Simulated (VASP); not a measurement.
Runs of VASP 6.6.1 on PmO. The structure is hexagonal, space group P-6m2 (No. 187). Conventional cell: a = 3.156 Å, b = 3.156 Å, c = 3.080 Å, α = 90.00°, β = 90.00°, γ = 120.00°. Pm (site symmetry -6m2) has 6 O at 2.39 Å as nearest neighbours. O (site symmetry -6m2) has 6 Pm at 2.39 Å as nearest neighbours. The cell comes from a database or a generator and needn't be the stable form of this composition.

| level | spin | U | gap on the mesh (eV) | pressure (GPa) | moment (μB) |
| --- | --- | --- | --- | --- | --- |
| r2SCAN+U | off | Pm f U = 3 eV | none | 27.7 | - |
| PBE | non-collinear, random start | - | none | 30.4 | 4.91 |
| PBE | collinear, zero start | - | none | (a) | 0.24 |
| r2SCAN+U | collinear, random start | Pm f U = 3 eV | none | 37.6 | 4.91 |
| PBE | collinear, random start | - | - | 30.5 | 4.91 |
| PBE | collinear, ferromagnetic start | - | none | 30.4 | 4.91 |

Alike in all rows: task single point; potentials or basis VASP PAW PBE potentials, release 64 (Pm, O); cell as given; k mesh 7 × 7 × 6; cutoff (eV) 520; smearing gaussian 0.05 eV.

Q: Fill in the values left out.

A: (a) 18.8.

Caveats: the magnetic or orbital state may not be the lowest (some runs); spin-orbit coupling is left out, which moves the levels of the heavy elements (some runs); the pressure on the cell as given is tens of GPa (some runs); without U or exact exchange the f levels are misplaced, which can close gaps and shift moments and volumes (some runs); the PAW data sets were made with another functional, which shifts forces and pressure a little (some runs); an odd number of electrons without spin polarisation forces a metal (some runs); a magnetic or distorted state may lie lower (some runs).

A k mesh can miss the band edges, and the runs leave out spin-orbit coupling on Pm.

A gap of «none» marks a metal or a gap under the smearing width.

Not every run made on this cell is shown here.

Wall-clock times with 2 atoms in the input: PBE single point (4 runs), 19 s to 14 min each; r2SCAN+U single point (2 runs), 37 to 72 s each. They ran on one MPI rank of Intel Xeon 6975P-C (Granite Rapids). Launch command of the longest: `mpirun -np 1 vasp_ncl > vasp.out`. This isn't a like-for-like benchmark. The hosts were shared with other jobs, which can slow a run.

Refining the calculation:

There is a warning in the output of one of the VASP runs behind these results (PmO, PBE, 7×7×6 mesh):

```
Your highest band is occupied at some k-points! Unless you are
performing a calculation for an insulator or semiconductor, without
unoccupied bands, you have included TOO FEW BANDS!! Please increase
the parameter NBANDS in file INCAR to ensure that the highest band
is unoccupied at all k-points. It is always recommended to include
a few unoccupied bands to accelerate the convergence of
molecular-dynamics runs (even for insulators or semiconductors),
since the presence of unoccupied bands improves wavefunction
prediction and helps to suppress 'band-crossings'.
```

With 14 bands the highest one wasn't always empty. A run without an empty band can't tell whether further states should be occupied, and if they should, its results are off.

The run was repeated with this line in the INCAR, and nothing else changed:

```
NBANDS = 20
```

The warning no longer appears.

|  | first run | second run |
| --- | --- | --- |
| energy per atom, σ → 0 (eV) | -8.7282 | -8.7159 |
| pressure (GPa) | 30.54 | 30.10 |
| size of the cell's net moment (μB) | 4.91 | 4.91 |

With the change the energy per atom rises by 0.0123 eV and the pressure falls by 0.44 GPa. The second run ends at a higher free energy than the first, so it may have settled in another state. The other settings and the input cell are as before, and weren't tested.

Both runs used VASP 6.6.1, the later one in a build with local bug fixes that don't change this comparison. The second took 45 s on one core of an Intel Xeon Platinum 8259CL, on a shared host.
